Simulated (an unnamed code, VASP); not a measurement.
# GaN in two plane-wave programs, part 3 of 3

Wanted: the spread between two codes on one cell, functional and k mesh. The cell is taken from a series of runs on this material, whose earlier steps may have relaxed, scaled, displaced or heated it; both programs get it as it stands.

VASP 6.6.1 and the unnamed code.

So far: Starting point; VASP: zone-centre phonons, LDA.

## 3. The unnamed code: zone-centre phonons, LDA

Level of this step: the unnamed code beside VASP: Kohn-Sham DFT, plane waves, LDA (unnamed code).

The unnamed code runs on its default PAW (the set named soft_2) files.

The same cell, functional (in two slightly different forms) and mesh now go to the unnamed code.

Input file input.yaml:

```yaml
crystal:
  lattice:
    - [3.1911292811, 0.0, 0.0]
    - [-1.5955646406, 2.7635990242, 0.0]
    - [0.0, 0.0, 5.2063982028]
  atoms:
    - { symbol: Ga, position: [0.3333333333, 0.6666666667, -0.0005551296] }
    - { symbol: Ga, position: [0.6666666667, 0.3333333333, 0.4994448704] }
    - { symbol: "N", position: [0.3333333333, 0.6666666667, 0.3755551296] }
    - { symbol: "N", position: [0.6666666667, 0.3333333333, 0.8755551296] }
kpoints:
  mp_grid: { grid: [6, 6, 4] }
hamiltonian:
  xc: lda
scf:
  occupations: { method: fixed }
output:
  eigenvalues: true
basis:
  ecutwfc: 260.0
phonons:
  method: dfpt
  dielectric: true
  rigid_motions: translations
```

On the command line:

```bash
dft run input.yaml --threads 4 --pin off --max-ram 15360MiB --backend cpu --events-out ev --progress --plain --runs-dir out
```

Numbers of over 12 decimals in the logs are rounded to 6 here.

Log:

```text
Warning: basis.ecutwfc = 260 eV is below the records' recommended 420 eV, and the density's cutoff is lower with it unless basis.ecutrho_ratio is high enough to keep the records' density cutoff: compare with a run at a higher cutoff
Engine: dft, aarch64-unknown-linux-gnu
Pseudopotentials: kind: paw
Pseudopotential: Ga, paw, valence charge 13, recommended cutoff 420 eV (normal), Ga.paw
Pseudopotential: N, paw, valence charge 5, recommended cutoff 420 eV (normal), N.paw
Functional definition: SPW92
  exchange = slater_x
  correlation = pw_c
Crystal: 4 atoms, lattice volume = 45.915 Å³
Basis set: ecut = 260 eV, 427 PW (Γ), exchange–correlation on 36×36×60 points (8 copies of the dense FFT grid, shifted against one another)
Bands: 22, of which v1, the nominal top of the filled ones, is band 18 counted from 1 (17 counted from 0)
Symmetry: 12 space group operations
k-points: 47 of 144 (irreducible under 2 space group operations, time reversal used)
Non-local potential: Ga, projectors of the file, l = 0: 2, l = 1: 2, l = 2: 3, l = 3: 1
Non-local potential: N, projectors of the file, l = 0: 2, l = 1: 2, l = 2: 1
PAW form: soft (Blöchl's): semilocal exchange-correlation on the pseudo side does not see the compensation charge
PAW frozen core: Ga, regenerated for the run's functional, and the local potential with it (the file was generated under x = pbe(κ = 0.804, μ = 0.219515), c = pbe(β = 0.066725))
PAW frozen core: N, regenerated for the run's functional, and the local potential with it (the file was generated under x = pbe(κ = 0.804, μ = 0.219515), c = pbe(β = 0.066725))
PAW one-centre angular grid: Ga, 590 points (default); XC on 64 Gauss nodes
PAW one-centre angular grid: N, 110 points (default); XC on 64 Gauss nodes
Initial density: superposition of atomic densities (neutral atoms: chi_scale 0, normalization atom), corrected by the library's trained network
Initial wavefunctions: pseudopotential atomic-orbital guess
Functional: x = slater, c = lda
SCF iter   1: F=—  HF=-8161.187389 eV  |F-HF|=—  |Δ(HF+E_count)|=         —  Δρ=3.30e-2  dr2=3.26e-1  ethr=1.77e-3  ⟨swp⟩=4.0  Hψ=3472  notcnv=0  defer=47
preconditioner: auto → Resta (q_TF=auto, 2.620 Å⁻¹)  ε∞=5.0  [insulator: Δε(μ)=1.410 eV  Ē_g=16.495 eV  n_scr=22 (ndim 8)  ℏωp=32.9 eV  f_vac=0.015  ε∞_Penn≈5.0]
SCF iter   2: F=—  HF=-8160.885577 eV  |F-HF|=—  |Δ(HF+E_count)|=   3.02e-1  Δρ=1.21e-2  dr2=3.40e-2  ethr=9.05e-4  ⟨swp⟩=2.0  Hψ=2350  notcnv=0  defer=92
SCF iter   3: F=—  HF=-8160.883412 eV  |F-HF|=—  |Δ(HF+E_count)|=   2.17e-3  Δρ=5.95e-3  dr2=7.91e-3  ethr=9.44e-5  ⟨swp⟩=2.0  Hψ=1373  notcnv=0  defer=92
SCF iter   4: F=—  HF=-8160.880665 eV  |F-HF|=—  |Δ(HF+E_count)|=   2.75e-3  Δρ=1.96e-3  dr2=1.75e-3  ethr=2.20e-5  ⟨swp⟩=2.7  Hψ=1819  notcnv=0  defer=92
SCF iter   5: F=—  HF=-8160.879928 eV  |F-HF|=—  |Δ(HF+E_count)|=   7.37e-4  Δρ=3.40e-4  dr2=4.29e-5  ethr=4.86e-6  ⟨swp⟩=2.0  Hψ=1884  notcnv=0  defer=92
SCF iter   6: F=—  HF=-8160.879964 eV  |F-HF|=—  |Δ(HF+E_count)|=   3.57e-5  Δρ=8.24e-5  dr2=1.45e-6  ethr=1.19e-7  ⟨swp⟩=2.0  Hψ=1880  notcnv=0  defer=4
SCF iter   7: F=—  HF=-8160.879964 eV  |F-HF|=—  |Δ(HF+E_count)|=   2.85e-7  Δρ=9.92e-6  dr2=4.69e-8  ethr=4.02e-9  ⟨swp⟩=2.0  Hψ=1866  notcnv=0
SCF iter   8: F=—  HF=-8160.879964 eV  |F-HF|=—  |Δ(HF+E_count)|=   3.72e-9  Δρ=1.93e-6  dr2=1.72e-9  ethr=1.30e-10  ⟨swp⟩=2.0  Hψ=1742  notcnv=0
SCF iter   9: F=-8160.879964 eV  HF=-8160.879964 eV  |F-HF|=1.55e-11  |Δ(HF+E_count)|=  2.71e-10  Δρ=2.69e-7  dr2=3.74e-11  ethr=1.00e-12  ⟨swp⟩=5.0  Hψ=5898  notcnv=0
SCF 1 converged in 9 iterations: F = -8160.879964 eV  dr2 = 3.74e-11
  greatest PAW one-centre occupation: 0.994 electrons in one spin orbital (limit 2), on the Ga atom at site 0 (counted from 0), in its partial waves of l = 2
DFPT response loops at Γ: preconditioner auto → Resta (q_TF=auto, 2.620 Å⁻¹)  ε∞=6.1 (no band partly filled); β = 1.00, the filter's whole step (`scf.mixing.beta` (0.50) is not read by the response loops at its default; to damp them type it under 1.00, their step now; it binds the ground state too); Broyden in place of MSR1
── the response to a field inside a basis, on 10×10×6 k-points: an SCF that follows is theirs, and a resumed run solves both again ──
Bands: 19, of which v1, the nominal top of the filled ones, is band 18 counted from 1 (17 counted from 0)
k-points: 90 of 600 (irreducible under 4 space group operations, time reversal used)
Initial density: handed on by an earlier stage of this run
Initial wavefunctions: pseudopotential atomic-orbital guess (no wavefunctions were taken with the density)
Eigensolver: Dense (90 Hₖ)
SCF iter   1: F=—  HF=-8163.778010 eV  |F-HF|=—  |Δ(HF+E_count)|=         —  Δρ=1.90e-2  dr2=6.78e-2  ethr=1.00e-1
preconditioner: auto → Resta (q_TF=auto, 2.620 Å⁻¹)  ε∞=5.7  [insulator: Δε(μ)=2.412 eV  Ē_g=15.167 eV  n_scr=22 (ndim 8)  ℏωp=32.9 eV  f_vac=0.013  ε∞_Penn≈5.7]
SCF iter   2: F=—  HF=-8163.593747 eV  |F-HF|=—  |Δ(HF+E_count)|=   1.84e-1  Δρ=1.29e-2  dr2=3.54e-2  ethr=1.88e-4
SCF iter   3: F=—  HF=-8163.589382 eV  |F-HF|=—  |Δ(HF+E_count)|=   4.36e-3  Δρ=5.60e-3  dr2=6.80e-3  ethr=9.82e-5
SCF iter   4: F=—  HF=-8163.586538 eV  |F-HF|=—  |Δ(HF+E_count)|=   2.84e-3  Δρ=1.63e-3  dr2=1.07e-3  ethr=1.89e-5
SCF iter   5: F=—  HF=-8163.586146 eV  |F-HF|=—  |Δ(HF+E_count)|=   3.93e-4  Δρ=3.31e-4  dr2=4.15e-5  ethr=2.99e-6
SCF iter   6: F=—  HF=-8163.586187 eV  |F-HF|=—  |Δ(HF+E_count)|=   4.16e-5  Δρ=5.65e-5  dr2=1.28e-6  ethr=1.15e-7
SCF iter   7: F=-8163.586187 eV  HF=-8163.586187 eV  |F-HF|=6.24e-9  |Δ(HF+E_count)|=   8.58e-8  Δρ=9.11e-6  dr2=3.58e-8  ethr=3.55e-9
SCF 1 converged in 7 iterations: F = -8163.586187 eV  dr2 = 3.58e-8
  greatest PAW one-centre occupation: 0.995 electrons in one spin orbital (limit 2), on the Ga atom at site 1 (counted from 0), in its partial waves of l = 2
DFPT response loops at Γ: preconditioner auto → Resta (q_TF=auto, 2.620 Å⁻¹)  ε∞=5.1 (no band partly filled); β = 1.00, the filter's whole step (`scf.mixing.beta` (0.50) is not read by the response loops at its default; to damp them type it under 1.00, their step now; it binds the ground state too); Broyden in place of MSR1
WARN: field response: ε∞ stands inside a basis, on 10×10×6 points; the force constants stand on the 6×6×4 k-mesh, whose period is 8.99 times the interband length at k = (0.0000, 0.0000, 0.0000), direct gap 1.623 eV, under 14: take them and everything formed from them as unconverged, and compare with a denser kpoints.mp_grid
SCF converged after 9 iterations
Free energy (F): -8160.879964 eV
Harris-Foulkes:  -8160.879964 eV  (|F-HF|=1.55e-11)
Internal energy: -8160.879964 eV  (E = F + TS)
E sigma→0 (E₀):  -8160.879964 eV
Fermi energy:    9.343008 eV
--- Per-component energies (eV) ---
  E_band       = -43.167942
  E_kinetic    = 498.453477
  E_local      = -3924.840801  (includes V_loc(G=0)·N_el)
  E_nonlocal   = 972.514923
  E_hartree    = 1804.705502
  E_xc         = -256.688367
  E_vxc        = -269.747385  (∫ρ·V_xc dr)
  E_paw        = -4090.349621  (= ΣΔE_a)
  E_vpaw       = -928.929926  (= ΣTr[D̂ρ^β])
  E_aug_tail   = -0.029283  (compensation charges beyond the density's cutoff)
  E_ewald      = -3168.262843
  E_core_change = 3.617048  (= ΣΔE_core)
  E_smearing   = -0.000000  (= −TS)
  E_closure    = -0.000000  (closes the sum)
  Σ components = -8160.879964   (vs F -8160.879964, Δ=0.00e0)
--- Band table (eV; the first three rows and the last of 47) ---
  k-point 0: bands = [... 14 lower, 8.2448, 9.1600, 9.3430, 9.3430, 10.9661, 13.2935, 18.3260, 18.9643]
  k-point 1: bands = [... 14 lower, 8.3434, 8.3434, 9.1488, 9.1488, 12.2231, 13.3997, 17.9293, 18.5751]
  k-point 2: bands = [... 14 lower, 8.6811, 8.6811, 8.6811, 8.6811, 13.2940, 13.2940, 17.5008, 17.5008]
  k-point 46: bands = [... 14 lower, 5.4459, 6.2242, 7.0164, 7.7200, 14.3426, 15.5562, 16.3243, 17.1968]
--- Phonons (Γ-DFPT): 4 representative perturbations + reference, on 47 of 144 k-points (Σ response iterations 21) ---
  k mesh reduced under 2 symmetry operations, with k and −k counted as one. Each operation leaves every solved perturbation unchanged. A smaller set is not considered because the run solves the response to a homogeneous field
  ASR residual: 1.569e-4 → 0.000e0 eV/Å²; symmetrization residual: 3.529e-6 eV/Å²
  ASR residual per site (eV/Å²): 3.40e-5 3.40e-5 1.57e-4 1.57e-4
  Γ frequencies (cm⁻¹): 0.00 0.00 0.00 142.65 142.65 356.18 578.30 601.85 601.85 603.95 603.95 702.53
  ε∞ (high-frequency dielectric tensor):
        5.821419    -0.000000     0.000000
       -0.000000     5.821419    -0.000000
        0.000000    -0.000000     6.004368
  ε⁰ (static dielectric tensor: ions relaxed, cell fixed):
        9.335722    -0.000000    -0.000000
       -0.000000     9.335722     0.000000
       -0.000000     0.000000    10.206162
  ε⁰ − ε∞ (ionic part):
        3.514303    -0.000000    -0.000000
       -0.000000     3.514303     0.000000
       -0.000000     0.000000     4.201794
  softest optical mode at Γ: 142.65 cm⁻¹; the repairs (sum rule, projections) moved no ω² at Γ by more than (1.97 cm⁻¹)²
  Born effective charges Z* (e; rows j = field, columns β = displacement):
    site 0:
         2.63195   -0.00000    0.00000
        -0.00000    2.63195   -0.00000
        -0.00000   -0.00000    2.76533
    site 1:
         2.63195   -0.00000    0.00000
        -0.00000    2.63195    0.00000
         0.00000    0.00000    2.76533
    site 2:
        -2.63195    0.00000   -0.00000
         0.00000   -2.63195    0.00000
        -0.00000    0.00000   -2.76533
    site 3:
        -2.63195    0.00000    0.00000
         0.00000   -2.63195    0.00000
        -0.00000   -0.00000   -2.76533
  Z* charge neutrality: 6.172e-2 e pre-enforcement
  solved inside a basis spanned on kpoints, on 10×10×6 k-points, its susceptibility summed on 14×14×8: ε∞ is read to err by 6.2e-2, Z* by 7.9e-2 e (field_mesh: kpoints solves on kpoints); Z* is corrected for what the basis lacks
  optical modes at Γ without the LO–TO term, one row a degenerate level:
      ω (cm⁻¹)  modes    IR ((D/Å)²/amu)
        142.65      2             0.0000
        356.18      1             0.0000
        578.30      1            30.2514
[...]
optical modes at Γ + LO–TO along q̂ = [1.0000, 0.0000, 0.0000]:
      ω (cm⁻¹)  modes    IR ((D/Å)²/amu)
[...]
optical modes at Γ + LO–TO along q̂ = [0.0000, 1.0000, 0.0000]:
      ω (cm⁻¹)  modes    IR ((D/Å)²/amu)
[...]
702.53      1             0.0000
        762.16      1            27.4036
  optical modes at Γ + LO–TO along q̂ = [0.0000, 0.0000, 1.0000]:
      ω (cm⁻¹)  modes    IR ((D/Å)²/amu)
        142.65      2             0.0000
        356.18      1             0.0000
        601.85      2            54.8072
        603.95      2             0.0000
        702.53      1             0.0000
        753.97      1            30.2514
```

The job ended after 44 s (4 threads of Arm Neoverse V1, shared host; peak memory 0.87 GiB).

## 4. Side by side

Known differences besides the potentials themselves: fixed occupations in the unnamed code, narrow Gaussian smearing in VASP; VASP's response is taken on the typed mesh, the unnamed code refines its own for the field response alone; the cutoff is 260 eV in the unnamed code and 600 eV in VASP; VASP's log shows a relativistic correction to its local exchange, the unnamed code's none; VASP's log repeats an internal error in its field response; the unnamed code's log warns that its cutoff lies below the recommended one. Total energies have different zeros and are not compared.

Both answers:

```csv
quantity,unnamed code,VASP,difference
ε∞ xx,5.82,6.27,-7.17 %
ε∞ yy,5.82,6.27,-7.17 %
ε∞ zz,6.00,6.25,-3.95 %
Born charge of Ga1 (mean of the diagonal) (e),2.68,2.66,+0.01
Born charge of N3 (mean of the diagonal) (e),-2.68,-2.66,-0.01
optical mode 1 to 2 (cm⁻¹),142.7,141.2,+1.02 %
optical mode 3 (cm⁻¹),356.2,326.2,+9.19 %
optical mode 4 (cm⁻¹),578.3,512.8,+12.77 %
optical mode 5 to 6 (cm⁻¹),601.9,533.9,+12.74 %
optical mode 7 to 8 (cm⁻¹),604.0,539.8,+11.88 %
optical mode 9 (cm⁻¹),702.5,669.3,+4.97 %
```

Modes are paired by rising frequency, not by their patterns, so a pair may set unlike modes beside each other; they are those without the splitting of longitudinal modes.

## 5. What came out

- difference in ε∞ xx (zone-centre phonons, LDA): -7.2 %
- r.m.s. difference of the optical zone-centre modes, each program's sorted by frequency (zone-centre phonons, LDA): 51 cm⁻¹
- difference in optical mode 4 (zone-centre phonons, LDA): +12.8 %

The difference in ε∞ xx is -7.2 % (zone-centre phonons, LDA), beyond the 5 % picked in this series as the mark of a large difference. By the marks of this series, far apart in the zone-centre phonons, LDA pair: the difference in ε∞ xx, -7.2 % and the r.m.s. difference of the optical zone-centre modes, each program's sorted by frequency, 51 cm⁻¹. Among the rows given in per cent, the largest difference of the zone-centre phonons, LDA pair is in optical mode 4, +12.8 %. What causes the difference of the zone-centre phonons, LDA pair stays open here; the unnamed code's own log doubts the convergence of this run. How closely two codes agree says nothing of how well the functional describes the real material.

## Going back: too coarse a k mesh for the dielectric tensor

The run discussed here is from an earlier part, so its input isn't shown above.

The dielectric tensor of VASP's phonon run of GaN at LDA comes from a 6×6×4 mesh. It converges far more slowly with the k mesh than the energy does, because the transitions with the least energy weigh most and often lie in a small part of the zone. VASP doesn't warn of that, so only denser meshes can show it.

The rerun has a denser mesh (without the modes, to save time). Changes to INCAR:

```diff
-IBRION = 8
```

KPOINTS:

```
Automatic mesh
0
Gamma
18 18 12
0 0 0
```

Before and after:

| run | k mesh | ε∞ xx | ε∞ zz |
| --- | --- | --- | --- |
| first run | 6×6×4 | 6.271 | 6.251 |
| the same again | 6×6×4 | 6.271 | 6.251 |
| test | 9×9×6 | 5.830 | 5.982 |
| test | 12×12×8 | 5.768 | 5.940 |
| rerun | 18×18×12 | 5.754 | 5.931 |

The last step of the series changes these results by at most 0.015 in ε∞, which is about how well the rerun is converged in this setting. The first run was on 2 MPI ranks of Intel Xeon 6975P-C (Granite Rapids), shared host. The new runs used another build of VASP 6.6.1, on 16 MPI ranks of AMD EPYC (Zen 4) in a virtual machine, shared host.

ε∞ xx goes from 6.271 to 5.754 (-8.2 %) and ε∞ zz goes from 6.251 to 5.931 (-5.1 %). These values supersede the first ones. Other numbers and conclusions above still rest on the first settings, and may be off too.

Beside the unnamed code, whose run is unchanged and keeps its own mesh (differences are the unnamed code less VASP):

| quantity | unnamed code | VASP, first | VASP, rerun | difference, first | difference, rerun |
| --- | --- | --- | --- | --- | --- |
| ε∞ xx | 5.821 | 6.271 | 5.754 | -0.449 | +0.068 |
| ε∞ zz | 6.004 | 6.251 | 5.931 | -0.247 | +0.074 |
| mean Born charge of the first Ga (e) | 2.676 | 2.663 | 2.642 | +0.014 | +0.035 |
| mean Born charge of the first N (e) | -2.676 | -2.663 | -2.642 | -0.014 | -0.035 |

The rerun lies closer to the unnamed code in some rows, and farther from it in others.

[Lines on the potential files, build, host, timing and source positions are cut from VASP's logs without a mark.]

[Logs are printed without paths, hosts, clocks, repeated set-up lines and the standing remarks that a program may print on its own settings, such as how far it seeks lower states.]

[Hosts, paths, dates, database ids (printed as entryN), source tags and the programs' standing remarks are cut or masked in the printed files.]

[VASP runs that did not converge can be left out without a line of their own.]
